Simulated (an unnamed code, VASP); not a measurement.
# Te2Pt: VASP beside the unnamed code, part 2 of 2

Wanted: the spread between two codes on one cell, functional and k mesh. The cell is taken from a series of runs on this material, whose earlier steps may have relaxed, scaled, displaced or heated it; both programs get it as it stands.

VASP 6.6.1 and the unnamed code.

So far: Starting point; the unnamed code: zone-centre phonons, PBE.

## (3) VASP: zone-centre phonons, PBE

Level of this step: PBE; plane waves and PAW (Pt, Te) (VASP).

The same cell, functional, mesh and smearing now go to VASP, with its own data sets.

Lines of VASP's logs that name or quote its potential files are left out.

Input file INCAR:

```
SYSTEM = Te2Pt
PREC = Accurate
ENCUT = 500
EDIFF = 1E-08
NELM = 120
ISMEAR = 1
SIGMA = 0.2
LREAL = .FALSE.
ALGO = Normal
GGA = PE
NBANDS = 17
LASPH = .TRUE.
LORBIT = 11
LWAVE = .FALSE.
LCHARG = .FALSE.
ISIF = 2
LDIPOL = .TRUE.
IDIPOL = 3
DIPOL = 0.5 0.5 0.323
LVHAR = .TRUE.
IBRION = 8
GGA_COMPAT = .FALSE.
NELMDL = -8
KPAR = 2
```

Input file POSCAR:

```
Te2Pt
1.0
    3.9426131456      0.0000000000      0.0000000000
   -1.9713065728      3.4144031414      0.0000000000
    0.0000000000      0.0000000000     31.0000000000
Pt Te
1 2
Direct
    0.3333333333      0.6666666667      0.3225806452
    0.6666666667      0.3333333333      0.3718136200
    0.6666666667      0.3333333333      0.2733476703
```

Input file KPOINTS:

```
Automatic mesh
0
Gamma
12 12 1
0 0 0
```

The projector-augmented-wave data sets are Pt and Te (PBE family, release 64).

Launch:

```sh
> mpirun -np 2 vasp_std
```

Numbers of over 12 decimals in the logs are rounded to 6 here.

The log of the run:

```text
[banner, memory and clock lines left out]
running    2 mpi-ranks, on    1 nodes
 distrk:  each k-point on    1 cores,    2 groups
 distr:  one band on    1 cores,    1 groups

 POSCAR found type information on POSCAR PtTe
 POSCAR found :  2 types and       3 ions
 LDA part: xc-table for (Slater+PW92), standard interpolation
 POSCAR, INCAR and KPOINTS ok, starting setup
 FFT: planning ... GRIDC
 FFT: planning ... GRID_SOFT
 FFT: planning ... GRID
 WAVECAR not read
 entering main loop
       N       E                     dE             d eps       ncg     rms          rms(c)
DAV:   1     0.157261735147E+03    0.15726E+03   -0.62570E+03   646   0.854E+02
DAV:   2     0.581748793509E+01   -0.15144E+03   -0.14480E+03  1093   0.142E+02
DAV:   3    -0.125478003919E+02   -0.18365E+02   -0.18214E+02   781   0.612E+01
DAV:   4    -0.129060510801E+02   -0.35825E+00   -0.35707E+00   917   0.103E+01
DAV:   5    -0.129116107310E+02   -0.55597E-02   -0.55581E-02  1039   0.126E+00
DAV:   6    -0.129116741082E+02   -0.63377E-04   -0.63377E-04   958   0.105E-01
DAV:   7    -0.129116767535E+02   -0.26453E-05   -0.26450E-05  1049   0.184E-02
DAV:   8    -0.129116768111E+02   -0.57624E-07   -0.57681E-07   959   0.212E-03    0.127E+01
DAV:   9    -0.126954732700E+02    0.21620E+00   -0.13263E+00   664   0.897E+00    0.789E+00
DAV:  10    -0.127338700298E+02   -0.38397E-01   -0.12250E+00   777   0.933E+00    0.269E+00
DAV:  11    -0.125839980419E+02    0.14987E+00   -0.55260E-01   760   0.604E+00    0.402E-01
DAV:  12    -0.125864819594E+02   -0.24839E-02   -0.36552E-02   810   0.110E+00    0.310E-01
DAV:  13    -0.125857195129E+02    0.76245E-03   -0.31047E-03   835   0.436E-01    0.102E-01
DAV:  14    -0.125857353730E+02   -0.15860E-04   -0.11121E-04   843   0.808E-02    0.589E-02
[...]
DAV:  24    -0.125858868754E+02   -0.50154E-06   -0.17254E-08   676   0.412E-04    0.379E-04
DAV:  25    -0.125858872150E+02   -0.33962E-06   -0.33592E-09   624   0.188E-04    0.232E-04
DAV:  26    -0.125858873625E+02   -0.14748E-06   -0.30071E-09   669   0.406E-04    0.154E-04
DAV:  27    -0.125858874747E+02   -0.11226E-06   -0.76866E-10   653   0.193E-04    0.165E-04
DAV:  28    -0.125858875035E+02   -0.28778E-07    0.12091E-10   669   0.112E-04    0.835E-05
DAV:  29    -0.125858875250E+02   -0.21519E-07    0.43895E-10   664   0.908E-05    0.415E-05
DAV:  30    -0.125858875394E+02   -0.14394E-07    0.54007E-10   635   0.511E-05    0.178E-05
DAV:  31    -0.125858875423E+02   -0.28854E-08    0.59915E-10   624   0.157E-05
   1 F= -.12585888E+02 E0= -.12583811E+02  d E =-.623032E-02
 Linear response reoptimize wavefunctions to high precision
DAV:   1    -0.125858875434E+02   -0.11446E-08    0.61339E-10   518   0.981E-06
DAV:   2    -0.125858875435E+02   -0.43656E-10    0.60699E-10   576   0.328E-06
 Linear response DOF=           4
 Linear response progress:
  Degree of freedom:   1/  4
       N       E                     dE             d eps       ncg     rms          rms(c)
RMM:   1    -0.259687694318E+00   -0.25969E+00   -0.27425E-01  4608   0.326E+00
RMM:   2    -0.255627999094E+00    0.40597E-02   -0.61842E-03  3853   0.460E-01    0.162E-01
RMM:   3    -0.255765346844E+00   -0.13735E-03   -0.28049E-04  3802   0.103E-01    0.996E-02
RMM:   4    -0.256377873744E+00   -0.61253E-03   -0.44149E-04  3989   0.113E-01    0.177E-02
RMM:   5    -0.256303885309E+00    0.73988E-04   -0.17750E-05  4028   0.293E-02    0.792E-03
RMM:   6    -0.256283044363E+00    0.20841E-04   -0.36254E-06  4149   0.111E-02    0.167E-03
RMM:   7    -0.256272420576E+00    0.10624E-04   -0.12161E-06  4246   0.483E-03    0.101E-03
RMM:   8    -0.256262788444E+00    0.96321E-05   -0.18913E-06  4193   0.150E-03    0.215E-04
RMM:   9    -0.256261437632E+00    0.13508E-05   -0.16455E-06  4492   0.406E-04    0.123E-04
RMM:  10    -0.256261045915E+00    0.39172E-06   -0.23048E-07  4305   0.204E-04    0.310E-05
RMM:  11    -0.256261360362E+00   -0.31445E-06   -0.78540E-08  4607   0.649E-05    0.138E-05
RMM:  12    -0.256261573624E+00   -0.21326E-06    0.37143E-08  4475   0.332E-05    0.534E-06
RMM:  13    -0.256261604136E+00   -0.30512E-07    0.55061E-09  4575   0.210E-05    0.144E-06
RMM:  14    -0.256261594974E+00    0.91621E-08   -0.23694E-09  4459   0.124E-05    0.675E-07
 first order change of Fermi-energy   0.23747E-03
 force on displaced ion       1 direction 1 :  -4.937  -0.007   0.000
 Linear response progress:
  Degree of freedom:   2/  4
       N       E                     dE             d eps       ncg     rms          rms(c)
RMM:   1    -0.308110862516E+00   -0.30811E+00   -0.30704E-01  1501   0.343E+00
RMM:   2    -0.291826849941E+00    0.16284E-01   -0.13262E-02  1108   0.658E-01    0.474E-01
RMM:   3    -0.288263120645E+00    0.35637E-02   -0.62775E-02  1174   0.809E-01    0.486E-01
RMM:   4    -0.273581992257E+00    0.14681E-01   -0.10660E-02  1083   0.371E-01    0.104E-01
RMM:   5    -0.273734154771E+00   -0.15216E-03   -0.70241E-04  1117   0.109E-01    0.446E-02
RMM:   6    -0.273788025318E+00   -0.53871E-04   -0.19609E-05  1141   0.218E-02    0.332E-02
RMM:   7    -0.273960817743E+00   -0.17279E-03   -0.31847E-05  1147   0.254E-02    0.611E-03
RMM:   8    -0.273979331724E+00   -0.18514E-04   -0.10805E-06  1148   0.440E-03    0.414E-03
RMM:   9    -0.274016446598E+00   -0.37115E-04   -0.56378E-06  1117   0.870E-03    0.147E-03
RMM:  10    -0.274027151646E+00   -0.10705E-04   -0.47606E-07  1161   0.226E-03    0.115E-03
RMM:  11    -0.274038199341E+00   -0.11048E-04   -0.47287E-07  1119   0.195E-03    0.663E-04
RMM:  12    -0.274050593801E+00   -0.12394E-04   -0.12175E-07  1172   0.168E-03    0.461E-04
RMM:  13    -0.274058054349E+00   -0.74605E-05    0.25048E-06  1206   0.104E-03    0.302E-04
RMM:  14    -0.274061560218E+00   -0.35059E-05    0.17398E-06  1183   0.761E-04    0.150E-04
RMM:  15    -0.274060523992E+00    0.10362E-05    0.22635E-06  1256   0.592E-04    0.835E-05
RMM:  16    -0.274059816689E+00    0.70730E-06    0.15937E-06  1240   0.284E-04    0.759E-05
RMM:  17    -0.274059199452E+00    0.61724E-06    0.55247E-07  1249   0.213E-04    0.303E-05
RMM:  18    -0.274058583735E+00    0.61572E-06    0.54031E-07  1226   0.116E-04    0.249E-05
RMM:  19    -0.274058016863E+00    0.56687E-06    0.26168E-07  1215   0.683E-05    0.984E-06
RMM:  20    -0.274057880407E+00    0.13646E-06    0.45595E-08  1175   0.306E-05    0.859E-06
RMM:  21    -0.274057877123E+00    0.32848E-08    0.24094E-08  1141   0.198E-05    0.362E-06
 first order change of Fermi-energy  -0.36193E-01
 force on displaced ion       1 direction 3 :   0.000  -0.000  -4.233
 Linear response progress:
  Degree of freedom:   3/  4
       N       E                     dE             d eps       ncg     rms          rms(c)
RMM:   1    -0.416751864528E-01   -0.41675E-01    0.30899E-02  6212   0.104E+00
RMM:   2    -0.410801493364E-01    0.59504E-03   -0.19899E-03  4111   0.224E-01    0.748E-02
RMM:   3    -0.409876617042E-01    0.92488E-04   -0.15250E-04  4043   0.607E-02    0.478E-02
RMM:   4    -0.409086782432E-01    0.78983E-04   -0.43322E-05  4284   0.271E-02    0.170E-02
RMM:   5    -0.408856170987E-01    0.23061E-04   -0.69943E-06  4437   0.931E-03    0.455E-03
RMM:   6    -0.408842827167E-01    0.13344E-05    0.18896E-06  4490   0.343E-03    0.189E-03
RMM:   7    -0.408843543117E-01   -0.71595E-07    0.39404E-07  4508   0.100E-03    0.121E-03
RMM:   8    -0.408840619798E-01    0.29233E-06    0.45418E-07  4492   0.436E-04    0.366E-04
RMM:   9    -0.408838866191E-01    0.17536E-06    0.13462E-08  4516   0.388E-04    0.875E-05
RMM:  10    -0.408838502796E-01    0.36339E-07    0.46389E-08  4580   0.109E-04    0.269E-05
RMM:  11    -0.408838645403E-01   -0.14261E-07   -0.34616E-08  4550   0.381E-05    0.105E-05
RMM:  12    -0.408838831520E-01   -0.18612E-07   -0.59231E-08  4613   0.191E-05    0.566E-06
RMM:  13    -0.408838974417E-01   -0.14290E-07   -0.54032E-08  4461   0.138E-05    0.147E-06
RMM:  14    -0.408838954036E-01    0.20381E-08   -0.44702E-08  4456   0.895E-06    0.874E-07
 first order change of Fermi-energy  -0.34675E-04
 force on displaced ion       2 direction 1 :  -3.010  -0.002  -0.003
 Linear response progress:
  Degree of freedom:   4/  4
       N       E                     dE             d eps       ncg     rms          rms(c)
RMM:   1    -0.748353837502E-01   -0.74835E-01    0.90930E-02  1798   0.118E+00
RMM:   2    -0.733586686549E-01    0.14767E-02   -0.31372E-03  1121   0.333E-01    0.269E-01
RMM:   3    -0.724715426968E-01    0.88713E-03   -0.18438E-02  1200   0.444E-01    0.287E-01
RMM:   4    -0.682317809262E-01    0.42398E-02   -0.28810E-03  1121   0.198E-01    0.105E-01
RMM:   5    -0.681737278976E-01    0.58053E-04   -0.29040E-04  1126   0.716E-02    0.243E-02
RMM:   6    -0.682307558831E-01   -0.57028E-04   -0.81117E-06  1141   0.155E-02    0.171E-02
RMM:   7    -0.683340892683E-01   -0.10333E-03   -0.49491E-06  1149   0.110E-02    0.410E-03
RMM:   8    -0.683629644664E-01   -0.28875E-04   -0.11304E-06  1153   0.563E-03    0.254E-03
RMM:   9    -0.683729329316E-01   -0.99685E-05   -0.30561E-07  1152   0.220E-03    0.178E-03
RMM:  10    -0.684281927310E-01   -0.55260E-04   -0.21865E-06  1162   0.416E-03    0.109E-03
RMM:  11    -0.684281782190E-01    0.14512E-07   -0.21476E-08  1170   0.645E-04    0.919E-04
RMM:  12    -0.684445124248E-01   -0.16334E-04   -0.63836E-07  1145   0.122E-03    0.515E-04
RMM:  13    -0.684591901380E-01   -0.14678E-04   -0.38824E-07  1200   0.107E-03    0.545E-04
RMM:  14    -0.684622255354E-01   -0.30354E-05   -0.45061E-07  1261   0.886E-04    0.780E-04
[...]
RMM:  20    -0.684605877640E-01    0.20897E-06   -0.86198E-08  1220   0.402E-05    0.470E-06
RMM:  21    -0.684604752788E-01    0.11249E-06   -0.36129E-08  1206   0.254E-05    0.329E-06
RMM:  22    -0.684604867295E-01   -0.11451E-07   -0.12817E-08  1063   0.129E-05    0.161E-06
RMM:  23    -0.684605074513E-01   -0.20722E-07   -0.77357E-09  1050   0.109E-05    0.310E-06
RMM:  24    -0.684605438730E-01   -0.36422E-07   -0.11514E-08  1027   0.100E-05    0.130E-06
RMM:  25    -0.684605954101E-01   -0.51537E-07   -0.72472E-09  1062   0.986E-06    0.638E-07
RMM:  26    -0.684606231847E-01   -0.27775E-07   -0.83417E-09   891   0.924E-06    0.107E-06
RMM:  27    -0.684606298852E-01   -0.67005E-08   -0.65994E-09   867   0.913E-06    0.824E-07
 first order change of Fermi-energy  -0.12203E+01
 force on displaced ion       2 direction 3 :  -0.000   0.000  -7.218
 Linear response finished
```

OUTCAR, selected parts (step 3):

```text
ion  position               nearest neighbor table
   1  0.333  0.667  0.323-   2 2.74   2 2.74   2 2.74   3 2.74   3 2.74   3 2.74
   2  0.667  0.333  0.372-   1 2.74   1 2.74   1 2.74   3 3.05
   3  0.667  0.333  0.273-   1 2.74   1 2.74   1 2.74   2 3.05

  LATTYP: Found a hexagonal cell.
 ALAT       =     3.9426131456
 C/A-ratio  =     7.8628054174

 Subroutine GETGRP returns: Found 12 space group operations
 (whereof  6 operations were pure point group operations)

The static configuration has the point symmetry C_3v.
 The point group associated with its full space group is D_3h.

 Found     19 irreducible k-points:

   k-points           NKPTS =     19   k-points in BZ     NKDIM =     19   number of bands    NBANDS=     17

   dimension x,y,z NGX =    30 NGY =   30 NGZ =  240
   dimension x,y,z NGXF=    60 NGYF=   60 NGZF=  480

   ENCUT  =  500.0 eV  36.75 Ry    6.06 a.u.   7.19  7.19 56.52*2*pi/ulx,y,z

   NELECT =      22.0000    total number of electrons

 k-points in reciprocal lattice and weights: Automatic mesh
   0.00000000  0.00000000  0.00000000       0.007
   0.08333333 -0.00000000  0.00000000       0.042
   0.16666667 -0.00000000  0.00000000       0.042
   0.25000000 -0.00000000  0.00000000       0.042
   0.33333333 -0.00000000  0.00000000       0.042
   0.41666667 -0.00000000  0.00000000       0.042
   0.50000000 -0.00000000  0.00000000       0.021
   0.08333333  0.08333333  0.00000000       0.042
   0.16666667  0.08333333  0.00000000       0.083
[...]
0.33333333  0.25000000  0.00000000       0.083
   0.33333333  0.33333333  0.00000000       0.014

 dipolmoment           0.000000      0.000000      0.000000 electrons x Angstroem

 average (electrostatic) potential at core
       1 -76.2766       2 -97.2263       3 -97.2263

  Total       -0.5062335     -0.5062335     -0.0619408      0.0000000      0.0000000      0.0000000
  in kB       -1.9435729     -1.9435729     -0.2378083      0.0000000      0.0000000      0.0000000
  external PRESSURE =      -1.3749847 kB  Pullay stress =       0.0000000 kB

  energy-cutoff  :      500.00
  volume of cell :      417.31
      direct lattice vectors                 reciprocal lattice vectors
     3.942613146  0.000000000  0.000000000     0.253638884  0.146438478  0.000000000
    -1.971306573  3.414403141  0.000000000     0.000000000  0.292876956  0.000000000
     0.000000000  0.000000000 31.000000000     0.000000000  0.000000000  0.032258065

 POSITION                                       TOTAL-FORCE (eV/Angst)
 -----------------------------------------------------------------------------------
     -0.00000      2.27627     10.00000        -0.000000     -0.000000      0.000000
      1.97131      1.13813     11.52622         0.000000      0.000000     -0.015852
      1.97131      1.13813      8.47378         0.000000      0.000000      0.015852
 -----------------------------------------------------------------------------------
    total drift:                                0.000000     -0.000000      0.000016

 Eigenvectors and eigenvalues of the dynamical matrix
 ----------------------------------------------------

   1 f  =    4.594103 THz    28.865601 2PiTHz  153.242781 cm-1    18.999675 meV
             X         Y         Z           dx          dy          dz
     -0.000000  2.276269 10.000000     0.000000    0.000000    0.000000
      1.971307  1.138134 11.526222    -0.000000    0.000000    0.707107
      1.971307  1.138134  8.473778     0.000000    0.000000   -0.707107

   2 f  =    3.466631 THz    21.781485 2PiTHz  115.634364 cm-1    14.336827 meV
             X         Y         Z           dx          dy          dz
     -0.000000  2.276269 10.000000    -0.000000    0.000000    0.670103
      1.971307  1.138134 11.526222     0.000000    0.000000   -0.524863
      1.971307  1.138134  8.473778     0.000000    0.000000   -0.524863

   3 f  =    3.301258 THz    20.742413 2PiTHz  110.118101 cm-1    13.652898 meV
             X         Y         Z           dx          dy          dz
     -0.000000  2.276269 10.000000    -0.000033   -0.753359    0.000000
      1.971307  1.138134 11.526222     0.000020    0.465000   -0.000000
      1.971307  1.138134  8.473778     0.000020    0.465000    0.000000

   4 f  =    3.301258 THz    20.742413 2PiTHz  110.118101 cm-1    13.652898 meV
             X         Y         Z           dx          dy          dz
     -0.000000  2.276269 10.000000     0.753359   -0.000033   -0.000000
      1.971307  1.138134 11.526222    -0.465000    0.000020   -0.000000
      1.971307  1.138134  8.473778    -0.465000    0.000020    0.000000

   5 f  =    2.610935 THz    16.404987 2PiTHz   87.091408 cm-1    10.797954 meV
             X         Y         Z           dx          dy          dz
     -0.000000  2.276269 10.000000     0.000000    0.000000    0.000000
      1.971307  1.138134 11.526222     0.000021    0.707107    0.000000
      1.971307  1.138134  8.473778    -0.000021   -0.707107    0.000000

   6 f  =    2.610935 THz    16.404987 2PiTHz   87.091408 cm-1    10.797954 meV
             X         Y         Z           dx          dy          dz
     -0.000000  2.276269 10.000000    -0.000000   -0.000000    0.000000
      1.971307  1.138134 11.526222    -0.707107    0.000021   -0.000000
      1.971307  1.138134  8.473778     0.707107   -0.000021    0.000000

   7 f/i=    0.002637 THz     0.016566 2PiTHz    0.087947 cm-1     0.010904 meV
             X         Y         Z           dx          dy          dz
     -0.000000  2.276269 10.000000    -0.657297   -0.020279   -0.000000
      1.971307  1.138134 11.526222    -0.532452   -0.016428    0.000000
      1.971307  1.138134  8.473778    -0.532452   -0.016428    0.000000

   8 f/i=    0.002637 THz     0.016566 2PiTHz    0.087947 cm-1     0.010904 meV
             X         Y         Z           dx          dy          dz
     -0.000000  2.276269 10.000000    -0.020279    0.657297    0.000000
      1.971307  1.138134 11.526222    -0.016428    0.532452    0.000000
      1.971307  1.138134  8.473778    -0.016428    0.532452    0.000000

   9 f/i=    0.411003 THz     2.582409 2PiTHz   13.709589 cm-1     1.699772 meV
             X         Y         Z           dx          dy          dz
     -0.000000  2.276269 10.000000     0.000000   -0.000000   -0.742268
      1.971307  1.138134 11.526222    -0.000000    0.000000   -0.473834
      1.971307  1.138134  8.473778     0.000000    0.000000   -0.473834

 ELASTIC MODULI CONTR FROM IONIC RELAXATION (kBar)
 Direction    XX          YY          ZZ          XY          YZ          ZX
 --------------------------------------------------------------------------------
 XX        -120.3911    -57.3759   -131.9439     -0.0000     -0.0000     -0.0000
 YY         -57.3759   -120.3911   -131.9439      0.0000      0.0000      0.0000
 ZZ        -131.9439   -131.9439   -195.8653      0.0000     -0.0000      0.0000
 XY          -0.0000      0.0000      0.0000    -31.5076     -0.0000      0.0000
 YZ          -0.0000      0.0000     -0.0000     -0.0000    -60.2519      0.0000
 ZX          -0.0000      0.0000      0.0000      0.0000      0.0000    -55.6240
 --------------------------------------------------------------------------------

 vacuum level on the upper side and lower side of the slab         2.255         2.255
```

Energies printed during the response cycles are not total energies of the cell.

## (4) Comparison

Known differences besides the potentials themselves: the unnamed code cuts the interaction across the vacuum, VASP repeats the sheet with a dipole correction (LDIPOL); the data sets hold 50 valence electrons in the unnamed code (on its PAW soft_1 files) and 22 in VASP; the cutoff is 420 eV in the unnamed code and 500 eV in VASP. Total energies have different zeros and are not compared.

Both answers:

```
                  quantity  unnamed  VASP  difference
optical mode 1 to 2 (cm⁻¹)    87.2   87.1     +0.16 %
optical mode 3 to 4 (cm⁻¹)   109.9  110.1     -0.18 %
     optical mode 5 (cm⁻¹)   115.7  115.6     +0.01 %
     optical mode 6 (cm⁻¹)   152.5  153.2     -0.48 %
```

Modes are paired by rising frequency, not by their patterns, so a pair may set unlike modes beside each other; they are those without the splitting of longitudinal modes. Where the cell holds vacuum, a pressure given here is an average over it and none of the material.

## (5) What came out

* r.m.s. difference of the optical zone-centre modes, each program's sorted by frequency (zone-centre phonons, PBE): 0.33 cm⁻¹

In words: The r.m.s. difference of the optical zone-centre modes, each program's sorted by frequency is 0.33 cm⁻¹ (zone-centre phonons, PBE). The data sets hold unlike numbers of valence electrons (50 in the unnamed code and 22 in VASP), so part of the differences may come from the potentials. What causes the difference of the zone-centre phonons, PBE pair stays open here. How closely two codes agree says nothing of how well the functional describes the real material.

## Going back: the dipole correction in a response run

The input of VASP's phonon run in step 3 combines linear response (IBRION = 8) with the dipole correction (LDIPOL). VASP doesn't warn of that, but in this version the combination can spoil the modes that move atoms along the normal. The modes show it: a free slab can be moved in any direction at no cost, so three of them must be zero, yet only two lie within 10 cm⁻¹ of zero.

The rerun leaves the dipole correction out. Changes to INCAR:

```diff
-LDIPOL = .TRUE.
-IDIPOL = 3
-DIPOL = 0.5 0.5 0.323
-LVHAR = .TRUE.
-KPAR = 2
+KPAR = 8
```

KPAR shares the k points among the ranks. The runs side by side:

| run | LDIPOL |
| --- | --- |
| first run | on |
| rerun | off |
| finite displacements | on |

The modes in cm⁻¹, with imaginary ones negative and each column sorted, so that a row need not be the same vibration throughout:

| no. | first run | rerun | finite displacements | unnamed code, unchanged |
| --- | --- | --- | --- | --- |
| 1 | -13.7 | -0.1 | -0.1 | 0.0 |
| 2 | -0.1 | -0.1 | -0.1 | 0.0 |
| 3 | -0.1 | 0.0 | 0.0 | 0.0 |
| 4 | 87.1 | 87.1 | 87.0 | 87.2 |
| 5 | 87.1 | 87.1 | 87.0 | 87.2 |
| 6 | 110.1 | 110.1 | 110.2 | 109.9 |
| 7 | 110.1 | 110.1 | 110.2 | 109.9 |
| 8 | 115.6 | 115.4 | 115.3 | 115.7 |
| 9 | 153.2 | 153.3 | 153.3 | 152.5 |

Finite displacements (IBRION = 6) are an independent check, and do work with the dipole correction. Row by row, the rerun and that check differ by at most 0.2 cm⁻¹. The first run was on 2 MPI ranks of Intel Xeon 6975P-C (Granite Rapids), shared host. The new runs used another build of VASP 6.6.1, on 8 MPI ranks of AMD EPYC (Zen 4) in a virtual machine, shared host.

Row by row, the first run and the rerun differ most at no. 1 (-13.7 against -0.1 cm⁻¹). Row by row, the rerun and the unnamed code differ by at most 0.8 cm⁻¹. The new values replace the first ones. The other numbers above are still those of the first settings.

[Lines on the potential files, build, host, timing and source positions are cut from VASP's logs without a mark.]

[Logs are printed without paths, hosts, clocks, repeated set-up lines and the standing remarks that a program may print on its own settings, such as how far it seeks lower states.]

[Hosts, paths, dates, database ids (printed as entryN), source tags and the programs' standing remarks are cut or masked in the printed files.]

[VASP runs that did not converge can be left out without a line of their own.]
